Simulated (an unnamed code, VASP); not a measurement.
## Cross-check of SnTeSe between VASP and the unnamed code

One calculation is typed for both programs; each brings its own data sets. How far apart do they land? The cell is taken from a series of runs on this material, whose earlier steps may have relaxed, scaled, displaced or heated it; both programs get it as it stands.

Calculated with the unnamed code; plane waves, with VASP 6.6.1 beside it; PBE.

## (1) Set-up

The cell holds 3 atoms: 1 Sn, 1 Se and 1 Te. Its edges and angles: a = 3.993 Å, b = 3.963 Å, c = 30.000 Å, α = 90.0°, β = 90.0°, γ = 120.2°. Vacuum lies along c.

## (2) VASP: zone-centre phonons, PBE

Second derivatives magnify differences that forces hide, and they need a tight electronic threshold.

Lines of VASP's logs that name or quote its potential files are left out.

File INCAR:

```
SYSTEM = SnTeSe
PREC = Accurate
ENCUT = 500
EDIFF = 1E-08
NELM = 120
ISMEAR = 1
SIGMA = 0.2
LREAL = .FALSE.
ALGO = Normal
GGA = PE
NBANDS = 19
LORBIT = 11
LWAVE = .FALSE.
LCHARG = .FALSE.
ISIF = 2
LDIPOL = .TRUE.
IDIPOL = 3
DIPOL = 0.5 0.5 0.332
LVHAR = .TRUE.
IBRION = 8
LASPH = .TRUE.
GGA_COMPAT = .FALSE.
NELMDL = -8
KPAR = 2
```

File POSCAR:

```
SnTeSe
1.0
    3.9926122787      0.0000000000      0.0000000000
   -1.9963061393      3.4231266242      0.0000000000
    0.0000000000      0.0000000000     30.0000000000
Sn Se Te
1 1 1
Direct
    0.0005845410      0.0011690820      0.3353705612
    0.3339969924      0.6679939847      0.3875669253
    0.6654184666      0.3308369333      0.2737291800
```

File KPOINTS:

```
Automatic mesh
0
Gamma
12 12 1
0 0 0
```

The projector-augmented-wave data sets are Sn_d, Se and Te (PBE family, release 64).

Launch:

```
$ mpirun -np 2 vasp_std
```

Numbers of over 12 decimals in the logs are rounded to 6 here.

The log of the run:

```text
[banner, memory and clock lines left out]
running    2 mpi-ranks, on    1 nodes
 distrk:  each k-point on    1 cores,    2 groups
 distr:  one band on    1 cores,    1 groups

 POSCAR found type information on POSCAR SnSeTe
 POSCAR found :  3 types and       3 ions
 LDA part: xc-table for (Slater+PW92), standard interpolation
 POSCAR, INCAR and KPOINTS ok, starting setup
 FFT: planning ... GRIDC
 FFT: planning ... GRID_SOFT
 FFT: planning ... GRID
 WAVECAR not read
 entering main loop
       N       E                     dE             d eps       ncg     rms          rms(c)
DAV:   1     0.166073427123E+03    0.16607E+03   -0.99193E+03  1978   0.967E+02
DAV:   2     0.708699939088E+01   -0.15899E+03   -0.15543E+03  2172   0.209E+02
DAV:   3    -0.107091339385E+02   -0.17796E+02   -0.17732E+02  2194   0.811E+01
DAV:   4    -0.111844276414E+02   -0.47529E+00   -0.47452E+00  2285   0.158E+01
DAV:   5    -0.111952798316E+02   -0.10852E-01   -0.10852E-01  2471   0.220E+00
DAV:   6    -0.111954005127E+02   -0.12068E-03   -0.12068E-03  2340   0.208E-01
DAV:   7    -0.111954055308E+02   -0.50181E-05   -0.50182E-05  2499   0.379E-02
DAV:   8    -0.111954056126E+02   -0.81798E-07   -0.81790E-07  2348   0.478E-03    0.581E+00
DAV:   9    -0.110229029353E+02    0.17250E+00   -0.60390E-01  2159   0.618E+00    0.350E+00
DAV:  10    -0.110250092619E+02   -0.21063E-02   -0.40876E-01  1907   0.356E+00    0.955E-01
DAV:  11    -0.110109337082E+02    0.14076E-01   -0.15830E-01  1911   0.180E+00    0.330E-01
DAV:  12    -0.110096822201E+02    0.12515E-02   -0.82087E-03  1928   0.710E-01    0.219E-01
DAV:  13    -0.110096979177E+02   -0.15698E-04   -0.28605E-03  2028   0.238E-01    0.104E-01
DAV:  14    -0.110096413893E+02    0.56528E-04   -0.12166E-03  2094   0.163E-01    0.411E-02
[...]
DAV:  24    -0.110098801458E+02   -0.26391E-05   -0.37357E-08  1794   0.639E-04    0.519E-04
DAV:  25    -0.110098813716E+02   -0.12259E-05   -0.27306E-08  1781   0.492E-04    0.227E-04
DAV:  26    -0.110098823306E+02   -0.95904E-06   -0.71708E-09  1691   0.260E-04    0.148E-04
DAV:  27    -0.110098826230E+02   -0.29235E-06   -0.13350E-09  1717   0.169E-04    0.207E-04
DAV:  28    -0.110098828265E+02   -0.20349E-06   -0.75842E-10  1736   0.136E-04    0.111E-04
DAV:  29    -0.110098829007E+02   -0.74194E-07    0.57329E-10  1781   0.124E-04    0.719E-05
DAV:  30    -0.110098829205E+02   -0.19828E-07    0.11696E-09  1707   0.458E-05    0.378E-05
DAV:  31    -0.110098829249E+02   -0.43970E-08    0.12607E-09  1357   0.194E-05
   1 F= -.11009883E+02 E0= -.11009539E+02  d E =-.103040E-02
 Linear response reoptimize wavefunctions to high precision
DAV:   1    -0.110098829294E+02   -0.44965E-08    0.12489E-09  1565   0.197E-05
DAV:   2    -0.110098829294E+02    0.16371E-10    0.12696E-09  1348   0.763E-06
DAV:   3    -0.110098829294E+02   -0.29104E-10    0.12666E-09  1132   0.366E-06
 Linear response DOF=           9
 Linear response progress:
  Degree of freedom:   1/  9
       N       E                     dE             d eps       ncg     rms          rms(c)
RMM:   1    -0.209775578096E+00   -0.20978E+00    0.63544E-01  3326   0.126E+01
RMM:   2    -0.215245745830E+00   -0.54702E-02   -0.14306E-02  5103   0.873E-01    0.767E-02
RMM:   3    -0.215160112264E+00    0.85634E-04   -0.12117E-03  5573   0.240E-01    0.403E-02
RMM:   4    -0.214945021014E+00    0.21509E-03   -0.12521E-04  5724   0.768E-02    0.196E-02
RMM:   5    -0.214829552216E+00    0.11547E-03   -0.24858E-05  5546   0.320E-02    0.496E-03
RMM:   6    -0.214829651971E+00   -0.99754E-07   -0.55044E-06  6264   0.121E-02    0.264E-03
RMM:   7    -0.214837567992E+00   -0.79160E-05   -0.14258E-06  6015   0.474E-03    0.238E-04
RMM:   8    -0.214837357645E+00    0.21035E-06   -0.22564E-07  6343   0.195E-03    0.237E-04
RMM:   9    -0.214838620229E+00   -0.12626E-05   -0.36861E-08  6117   0.880E-04    0.300E-05
RMM:  10    -0.214838736174E+00   -0.11595E-06   -0.54173E-08  6497   0.403E-04    0.284E-05
RMM:  11    -0.214838659956E+00    0.76218E-07    0.69524E-09  6303   0.200E-04    0.105E-05
RMM:  12    -0.214838619591E+00    0.40365E-07    0.50311E-09  6420   0.102E-04    0.474E-06
[...]
first order change of Fermi-energy   0.54493E+00
 force on displaced ion       1 direction 3 :  -0.000  -0.116  -5.763
 Linear response progress:
  Degree of freedom:   4/  9
       N       E                     dE             d eps       ncg     rms          rms(c)
RMM:   1    -0.803847611810E-01   -0.80385E-01    0.81399E-02  6425   0.137E+00
RMM:   2    -0.795493495538E-01    0.83541E-03   -0.27818E-03  4767   0.272E-01    0.826E-02
RMM:   3    -0.797382411080E-01   -0.18889E-03   -0.18699E-04  5389   0.775E-02    0.436E-02
RMM:   4    -0.800085512042E-01   -0.27031E-03   -0.53818E-05  5459   0.420E-02    0.703E-03
RMM:   5    -0.800321999975E-01   -0.23649E-04   -0.49510E-06  5914   0.130E-02    0.353E-03
RMM:   6    -0.800261498558E-01    0.60501E-05   -0.42877E-07  5745   0.337E-03    0.110E-03
RMM:   7    -0.800311085275E-01   -0.49587E-05   -0.10546E-07  5808   0.119E-03    0.404E-04
RMM:   8    -0.800320604861E-01   -0.95196E-06    0.13530E-07  5978   0.423E-04    0.130E-04
RMM:   9    -0.800323347398E-01   -0.27425E-06    0.17685E-07  5852   0.164E-04    0.395E-05
[...]
RMM:   3    -0.105584893498E+00    0.14532E-02   -0.46718E-03  3168   0.256E-01    0.146E-01
RMM:   4    -0.104181409896E+00    0.14035E-02   -0.57195E-04  2926   0.117E-01    0.413E-02
RMM:   5    -0.104201307916E+00   -0.19898E-04   -0.12397E-04  3001   0.480E-02    0.202E-02
RMM:   6    -0.104309680467E+00   -0.10837E-03   -0.11382E-05  3390   0.172E-02    0.108E-02
RMM:   7    -0.104412377606E+00   -0.10270E-03   -0.89707E-06  3306   0.112E-02    0.252E-03
RMM:   8    -0.104418933794E+00   -0.65562E-05   -0.74531E-07  3316   0.334E-03    0.180E-03
RMM:   9    -0.104473349568E+00   -0.54416E-04   -0.19277E-06  3189   0.393E-03    0.106E-03
RMM:  10    -0.104487523194E+00   -0.14174E-04   -0.60352E-07  2993   0.178E-03    0.536E-04
RMM:  11    -0.104501799196E+00   -0.14276E-04   -0.90670E-07  2990   0.202E-03    0.332E-04
RMM:  12    -0.104501296228E+00    0.50297E-06   -0.19236E-07  3373   0.723E-04    0.194E-04
RMM:  13    -0.104501859033E+00   -0.56281E-06   -0.68390E-07  3144   0.904E-04    0.993E-05
RMM:  14    -0.104500849473E+00    0.10096E-05    0.45337E-07  3276   0.267E-04    0.736E-05
RMM:  15    -0.104499555923E+00    0.12935E-05    0.17532E-07  3234   0.350E-04    0.691E-05
RMM:  16    -0.104498975997E+00    0.57993E-06    0.12731E-07  3444   0.104E-04    0.225E-05
RMM:  17    -0.104498408431E+00    0.56757E-06   -0.16941E-07  3179   0.859E-05    0.132E-05
RMM:  18    -0.104498320527E+00    0.87904E-07   -0.93507E-09  3347   0.397E-05    0.547E-06
RMM:  19    -0.104498314753E+00    0.57740E-08    0.55181E-08  3299   0.201E-05    0.297E-06
 first order change of Fermi-energy  -0.59200E+00
 force on displaced ion       2 direction 3 :  -0.000  -0.088  -8.635
 Linear response progress:
  Degree of freedom:   7/  9
       N       E                     dE             d eps       ncg     rms          rms(c)
RMM:   1    -0.435568534802E-01   -0.43557E-01    0.30615E-02  6329   0.887E-01
RMM:   2    -0.432954413011E-01    0.26141E-03   -0.20235E-03  4969   0.236E-01    0.584E-02
RMM:   3    -0.434142290149E-01   -0.11879E-03   -0.13981E-04  5497   0.694E-02    0.403E-02
RMM:   4    -0.435284375806E-01   -0.11421E-03   -0.17342E-05  5584   0.267E-02    0.137E-02
RMM:   5    -0.435848281563E-01   -0.56391E-04   -0.22173E-06  5667   0.103E-02    0.274E-03
RMM:   6    -0.435860017077E-01   -0.11736E-05   -0.10398E-07  5645   0.369E-03    0.437E-04
RMM:   7    -0.435869086426E-01   -0.90693E-06    0.15886E-07  5859   0.991E-04    0.221E-04
RMM:   8    -0.435875362716E-01   -0.62763E-06    0.17988E-07  5819   0.358E-04    0.561E-05
RMM:   9    -0.435876271987E-01   -0.90927E-07    0.17626E-07  6164   0.114E-04    0.256E-05
RMM:  10    -0.435876210730E-01    0.61256E-08    0.86696E-08  5885   0.402E-05    0.102E-05
 first order change of Fermi-energy  -0.82437E-05
 force on displaced ion       3 direction 1 :  -1.893   0.001  -0.001
 Linear response progress:
  Degree of freedom:   8/  9
       N       E                     dE             d eps       ncg     rms          rms(c)
RMM:   1    -0.433720310993E-01   -0.43372E-01    0.29647E-02  3679   0.881E-01
RMM:   2    -0.430813718757E-01    0.29066E-03   -0.19699E-03  2910   0.233E-01    0.581E-02
RMM:   3    -0.431974985946E-01   -0.11613E-03   -0.12908E-04  3194   0.675E-02    0.390E-02
RMM:   4    -0.433216908484E-01   -0.12419E-03   -0.18667E-05  3226   0.280E-02    0.113E-02
RMM:   5    -0.433668110326E-01   -0.45120E-04   -0.19248E-06  3393   0.947E-03    0.293E-03
RMM:   6    -0.433674969351E-01   -0.68590E-06   -0.15554E-07  3254   0.339E-03    0.442E-04
RMM:   7    -0.433685534428E-01   -0.10565E-05   -0.49307E-08  3395   0.923E-04    0.268E-04
RMM:   8    -0.433690574623E-01   -0.50402E-06    0.90153E-09  3296   0.338E-04    0.115E-04
RMM:   9    -0.433693946114E-01   -0.33715E-06    0.33766E-08  3303   0.174E-04    0.217E-05
RMM:  10    -0.433693662927E-01    0.28319E-07    0.53178E-08  3579   0.542E-05    0.103E-05
RMM:  11    -0.433693695315E-01   -0.32388E-08   -0.64213E-08  3288   0.261E-05    0.409E-06
 first order change of Fermi-energy  -0.42548E-01
 force on displaced ion       3 direction 2 :  -0.000  -1.753  -0.020
 Linear response progress:
  Degree of freedom:   9/  9
       N       E                     dE             d eps       ncg     rms          rms(c)
RMM:   1    -0.815863843416E-01   -0.81586E-01    0.44385E-02  3665   0.139E+00
RMM:   2    -0.717714959659E-01    0.98149E-02   -0.85158E-03  3290   0.435E-01    0.196E-01
RMM:   3    -0.712185718449E-01    0.55292E-03   -0.56768E-03  3223   0.285E-01    0.168E-01
RMM:   4    -0.692095676109E-01    0.20090E-02   -0.71036E-04  2926   0.120E-01    0.590E-02
RMM:   5    -0.692223822266E-01   -0.12815E-04   -0.14533E-04  3159   0.526E-02    0.239E-02
RMM:   6    -0.692886381620E-01   -0.66256E-04   -0.10699E-05  3376   0.170E-02    0.136E-02
RMM:   7    -0.693892390150E-01   -0.10060E-03   -0.63146E-06  3055   0.106E-02    0.255E-03
RMM:   8    -0.694005405046E-01   -0.11301E-04   -0.11618E-06  3396   0.430E-03    0.168E-03
RMM:   9    -0.694503548274E-01   -0.49814E-04   -0.14776E-06  3084   0.356E-03    0.894E-04
RMM:  10    -0.694657508448E-01   -0.15396E-04   -0.52223E-07  3187   0.168E-03    0.597E-04
RMM:  11    -0.694801771494E-01   -0.14426E-04   -0.87755E-07  2981   0.199E-03    0.245E-04
RMM:  12    -0.694808621099E-01   -0.68496E-06    0.42756E-08  3430   0.676E-04    0.207E-04
RMM:  13    -0.694813493972E-01   -0.48729E-06   -0.13598E-07  3100   0.868E-04    0.762E-05
RMM:  14    -0.694806711800E-01    0.67822E-06   -0.34081E-07  3452   0.351E-04    0.594E-05
[...]
RMM:  18    -0.694779818519E-01    0.77786E-07   -0.54741E-08  3318   0.374E-05    0.748E-06
RMM:  19    -0.694778748785E-01    0.10697E-06    0.10445E-08  3296   0.259E-05    0.252E-06
RMM:  20    -0.694779106725E-01   -0.35794E-07   -0.67273E-10  3403   0.679E-06    0.183E-06
RMM:  21    -0.694779944748E-01   -0.83802E-07    0.25806E-09  2884   0.943E-06    0.119E-06
RMM:  22    -0.694780314297E-01   -0.36955E-07    0.69911E-10  2970   0.339E-06    0.105E-06
RMM:  23    -0.694781282600E-01   -0.96830E-07   -0.10712E-09  2958   0.393E-06    0.439E-07
RMM:  24    -0.694781450342E-01   -0.16774E-07    0.26599E-09  2048   0.172E-06    0.255E-07
RMM:  25    -0.694781597523E-01   -0.14718E-07   -0.83121E-10  2268   0.195E-06    0.921E-08
 first order change of Fermi-energy  -0.11996E+01
 force on displaced ion       3 direction 3 :  -0.000  -0.019  -6.103
 Linear response finished
```

From OUTCAR (step 2):

```text
ion  position               nearest neighbor table
   1  0.001  0.001  0.335-   2 2.77   2 2.78   2 2.78   3 2.95   3 2.95   3 2.95
   2  0.334  0.668  0.388-   1 2.77   1 2.78   1 2.78
   3  0.665  0.331  0.274-   1 2.95   1 2.95   1 2.95

  LATTYP: Found a base centered orthorhombic cell.
 ALAT       =     3.9926122787
 B/A-ratio  =     1.7147302995
 C/A-ratio  =     7.5138776084

 Subroutine GETGRP returns: Found  2 space group operations
 (whereof  2 operations were pure point group operations)

The static configuration has the point symmetry C_1h.

 Found     43 irreducible k-points:

   k-points           NKPTS =     43   k-points in BZ     NKDIM =     43   number of bands    NBANDS=     19

   dimension x,y,z NGX =    30 NGY =   30 NGZ =  224
   dimension x,y,z NGXF=    60 NGYF=   60 NGZF=  448

   ENCUT  =  500.0 eV  36.75 Ry    6.06 a.u.   7.28  7.22 54.70*2*pi/ulx,y,z

   NELECT =      26.0000    total number of electrons

 k-points in reciprocal lattice and weights: Automatic mesh
   0.00000000  0.00000000  0.00000000       0.007
   0.08333333  0.00000000  0.00000000       0.028
   0.16666667  0.00000000  0.00000000       0.028
   0.25000000  0.00000000  0.00000000       0.028
   0.33333333  0.00000000  0.00000000       0.028
   0.41666667  0.00000000  0.00000000       0.028
   0.50000000  0.00000000  0.00000000       0.014
   0.00000000  0.08333333  0.00000000       0.014
   0.08333333  0.08333333  0.00000000       0.028
[...]
0.16666667  0.41666667  0.00000000       0.014
   0.00000000  0.50000000  0.00000000       0.007

 dipolmoment           0.000000      0.000000      0.027601 electrons x Angstroem

 average (electrostatic) potential at core
       1-110.2378       2 -61.0712       3 -96.9542

  Total        0.1855935      0.3294379      0.0305452      0.0000000      0.0014775      0.0000000
  in kB        0.7252238      1.2873091      0.1193583      0.0000000      0.0057736      0.0000000
  external PRESSURE =       0.7106304 kB  Pullay stress =       0.0000000 kB

  energy-cutoff  :      500.00
  volume of cell :      410.02
      direct lattice vectors                 reciprocal lattice vectors
     3.992612279  0.000000000  0.000000000     0.250462587  0.146065295  0.000000000
    -1.996306139  3.423126624  0.000000000     0.000000000  0.292130590  0.000000000
     0.000000000  0.000000000 30.000000000     0.000000000  0.000000000  0.033333333

 POSITION                                       TOTAL-FORCE (eV/Angst)
 -----------------------------------------------------------------------------------
      0.00000      0.00400     10.06112        -0.000000     -0.000601     -0.004572
      0.00000      2.28663     11.62701         0.000000      0.000706      0.014785
      1.99631      1.13250      8.21188        -0.000000     -0.000104     -0.010212
 -----------------------------------------------------------------------------------
    total drift:                               -0.000000     -0.000021     -0.001134

 Eigenvectors and eigenvalues of the dynamical matrix
 ----------------------------------------------------

   1 f  =    6.127497 THz    38.500197 2PiTHz  204.391287 cm-1    25.341278 meV
             X         Y         Z           dx          dy          dz
      0.000000  0.004002 10.061117    -0.000000   -0.012836   -0.555041
      0.000000  2.286628 11.627008     0.000000    0.014345    0.813661
      1.996306  1.132497  8.211875     0.000000    0.000716    0.171797

   2 f  =    3.795114 THz    23.845406 2PiTHz  126.591383 cm-1    15.695324 meV
             X         Y         Z           dx          dy          dz
      0.000000  0.004002 10.061117     0.000000    0.020859    0.299624
      0.000000  2.286628 11.627008    -0.000000   -0.014743    0.388848
      1.996306  1.132497  8.211875    -0.000000   -0.008601   -0.870802

   3 f  =    3.570147 THz    22.431894 2PiTHz  119.087280 cm-1    14.764934 meV
             X         Y         Z           dx          dy          dz
      0.000000  0.004002 10.061117    -0.000000   -0.713647    0.013403
      0.000000  2.286628 11.627008     0.000000    0.683413   -0.008137
      1.996306  1.132497  8.211875     0.000000    0.150191   -0.029171

   4 f  =    3.480501 THz    21.868635 2PiTHz  116.097031 cm-1    14.394191 meV
             X         Y         Z           dx          dy          dz
      0.000000  0.004002 10.061117     0.720237   -0.000000    0.000000
      0.000000  2.286628 11.627008    -0.672791    0.000000   -0.000000
      1.996306  1.132497  8.211875    -0.169148    0.000000   -0.000000

   5 f  =    2.375130 THz    14.923381 2PiTHz   79.225802 cm-1     9.822743 meV
             X         Y         Z           dx          dy          dz
      0.000000  0.004002 10.061117     0.337059    0.000000   -0.000000
      0.000000  2.286628 11.627008     0.552488    0.000000   -0.000000
      1.996306  1.132497  8.211875    -0.762331   -0.000000    0.000000

   6 f  =    2.290956 THz    14.394501 2PiTHz   76.418068 cm-1     9.474629 meV
             X         Y         Z           dx          dy          dz
      0.000000  0.004002 10.061117     0.000000   -0.354251    0.000232
      0.000000  2.286628 11.627008     0.000000   -0.538151    0.004414
      1.996306  1.132497  8.211875    -0.000000    0.764759   -0.004877

   7 f/i=    0.001613 THz     0.010133 2PiTHz    0.053794 cm-1     0.006670 meV
             X         Y         Z           dx          dy          dz
      0.000000  0.004002 10.061117    -0.000000    0.603810    0.000546
      0.000000  2.286628 11.627008    -0.000000    0.492850    0.000579
      1.996306  1.132497  8.211875    -0.000000    0.626507    0.000378

   8 f/i=    0.008957 THz     0.056279 2PiTHz    0.298776 cm-1     0.037043 meV
             X         Y         Z           dx          dy          dz
      0.000000  0.004002 10.061117     0.606342    0.000000    0.000000
      0.000000  2.286628 11.627008     0.492046    0.000000    0.000000
      1.996306  1.132497  8.211875     0.624692    0.000000    0.000000

   9 f/i=    1.287789 THz     8.091419 2PiTHz   42.956026 cm-1     5.325866 meV
             X         Y         Z           dx          dy          dz
      0.000000  0.004002 10.061117    -0.000000   -0.005230    0.775870
      0.000000  2.286628 11.627008     0.000000    0.003964    0.432049
      1.996306  1.132497  8.211875    -0.000000    0.000569    0.459690

 ELASTIC MODULI CONTR FROM IONIC RELAXATION (kBar)
 Direction    XX          YY          ZZ          XY          YZ          ZX
 --------------------------------------------------------------------------------
 XX         -52.2499    -32.0200    -71.2985     -0.0000     10.9656      0.0000
 YY         -32.0200    -54.4310    -72.2742     -0.0000    -11.8341     -0.0000
 ZZ         -71.2985    -72.2742   -150.9385     -0.0000     -0.3554     -0.0000
 XY          -0.0000     -0.0000     -0.0000     -3.7961     -0.0000      5.3333
 YZ          10.9656    -11.8341     -0.3554     -0.0000    -22.6275     -0.0000
 ZX           0.0000     -0.0000     -0.0000      5.3333     -0.0000    -68.0586
 --------------------------------------------------------------------------------

 vacuum level on the upper side and lower side of the slab         2.414         2.048
```

Energies printed during the response cycles are not total energies of the cell.

## Going back: the dipole correction in a response run

The input of VASP's phonon run in step 2 combines linear response (IBRION = 8) with the dipole correction (LDIPOL). VASP doesn't warn of that, but in this version the combination can spoil the modes that move atoms along the normal. The modes show it: a free slab can be moved in any direction at no cost, so three of them must be zero, yet only two lie within 10 cm⁻¹ of zero.

The rerun leaves the dipole correction out. Changes to INCAR:

```diff
-LDIPOL = .TRUE.
-IDIPOL = 3
-DIPOL = 0.5 0.5 0.332
-LVHAR = .TRUE.
-KPAR = 2
+KPAR = 16
```

KPAR shares the k points among the ranks. The runs of the test:

| run | LDIPOL |
| --- | --- |
| first run | on |
| rerun | off |
| finite displacements | on |

The modes in cm⁻¹, with imaginary ones negative and each column sorted, so that a row need not be the same vibration throughout:

| no. | first run | rerun | finite displacements |
| --- | --- | --- | --- |
| 1 | -43.0 | -0.3 | -0.2 |
| 2 | -0.3 | -0.2 | 0.0 |
| 3 | -0.1 | 0.0 | 0.0 |
| 4 | 76.4 | 76.4 | 76.3 |
| 5 | 79.2 | 79.2 | 79.1 |
| 6 | 116.1 | 116.1 | 116.1 |
| 7 | 119.1 | 119.1 | 119.0 |
| 8 | 126.6 | 131.0 | 131.0 |
| 9 | 204.4 | 209.7 | 209.8 |

Finite displacements (IBRION = 6) are an independent check, and do work with the dipole correction. Row by row, the rerun and that check differ by at most 0.2 cm⁻¹. The first run was on 2 MPI ranks of Intel Xeon Platinum 8375C at 2.90GHz (Ice Lake), shared host. The new runs used another build of VASP 6.6.1, on 16 MPI ranks of AMD EPYC (Zen 4) in a virtual machine, shared host.

Row by row, the first run and the rerun differ most at no. 1 (-43.0 against -0.3 cm⁻¹) and no. 9 (204.4 against 209.7 cm⁻¹). The new values replace the first ones. The other numbers above are still those of the first settings.

(Part 1 of 2 ends here.)

[Lines on the potential files, build, host, timing and source positions are cut from VASP's logs without a mark.]

[Logs are printed without paths, hosts, clocks, repeated set-up lines and the standing remarks that a program may print on its own settings, such as how far it seeks lower states.]

[Hosts, paths, dates, database ids (printed as entryN), source tags and the programs' standing remarks are cut or masked in the printed files.]

[VASP runs that did not converge can be left out without a line of their own.]
